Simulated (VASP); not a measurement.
Runs of VASP 6.6.1 on Be2Al5. It takes space group P4/mmm (No. 123, tetragonal). Conventional cell: a = 6.411 Å, b = 6.411 Å, c = 2.688 Å, α = 90.00°, β = 90.00°, γ = 90.00°. Be (site symmetry mmm) is surrounded by 8 Al at 2.66 Å and 2 Be at 2.69 Å. Al (site symmetry m2m) is surrounded by 5 Al at 2.64 to 2.69 Å and 4 Be at 2.66 Å. Around Al (site symmetry 4/mmm) lie 6 Al at 2.64 to 2.69 Å. The cell was built by a generator and needn't be a form met in nature.

```tsv
level	potentials or basis	pressure (GPa)	V0 (Å³/atom)	largest force (eV/Å)
PBEsol	VASP PAW PBE potentials, release 64 (Be, Al)	0.0	(a)	0.01
LDA	VASP PAW LDA potentials, release 64 (Be, Al)	0.0	15.17	-
RPBE	VASP PAW PBE potentials, release 64 (Be, Al)	0.1	16.07	-
vdW-DF-cx	VASP PAW PBE potentials, release 64 (Be, Al)	0.0	15.83	0.02
optB88-vdW	VASP PAW PBE potentials, release 64 (Be, Al)	0.0	16.07	0.02
```

Alike in all rows: task relaxation of cell and atoms; no spin polarisation; cell relaxed; k mesh 3 × 3 × 7; cutoff (eV) 600; smearing fermi-dirac 0.05 eV.

Question: Estimate the missing entries.

Answer: (a) 15.55.

Caveats: the PAW data sets were made with another functional, which shifts forces and pressure a little (some runs).

Wall times with 7 atoms in the input: LDA cell relaxation, 34 s; RPBE cell relaxation, 39 s; PBEsol cell relaxation, 52 s; optB88-vdW cell relaxation, 2.2 min; vdW-DF-cx cell relaxation, 5.1 min. They ran on one MPI rank of Intel Xeon 6975P-C (Granite Rapids). Launch command: `mpirun -np 1 vasp_std > vasp.out`. Each time covers all that its run computed. The hosts were shared, so the times are rough.

A second look at the settings:

The output of the VASP runs behind these results holds a warning:

```
Your highest band is occupied at some k-points! Unless you are
performing a calculation for an insulator or semiconductor, without
unoccupied bands, you have included TOO FEW BANDS!! Please increase
the parameter NBANDS in file INCAR to ensure that the highest band
is unoccupied at all k-points. It is always recommended to include
a few unoccupied bands to accelerate the convergence of
molecular-dynamics runs (even for insulators or semiconductors),
since the presence of unoccupied bands improves wavefunction
prediction and helps to suppress 'band-crossings'.
```

With so few bands the highest one wasn't always empty. A run without an empty band can't tell whether further states should be occupied, and if they should, its results are off.

The runs in the next table were repeated with the change shown and all else as before. The warning no longer appears.

| run | change | quantity | first run | second run |
| --- | --- | --- | --- | --- |
| Be2Al5, vdW-DF-cx, 3×3×7 mesh | NBANDS default → 19 | relaxed volume per atom (Å³) | 15.83 | 15.83 |
| Be2Al5, PBEsol, 3×3×7 mesh | NBANDS default → 19 | relaxed volume per atom (Å³) | 15.55 | 15.55 |
| Be2Al5, optB88-vdW, 3×3×7 mesh | NBANDS default → 19 | relaxed volume per atom (Å³) | 16.07 | 16.07 |
| Be2Al5, RPBE, 3×3×7 mesh | NBANDS default → 19 | relaxed volume per atom (Å³) | 16.07 | 16.07 |
| Be2Al5, LDA, 3×3×7 mesh | NBANDS default → 19 | relaxed volume per atom (Å³) | 15.17 | 15.17 |

The values in the table hardly move, which could only be known by checking.

All runs used VASP 6.6.1, the later ones in a build with local bug fixes. The second runs took 46 s to 22 min each on one core of an Intel Xeon, on a shared host.
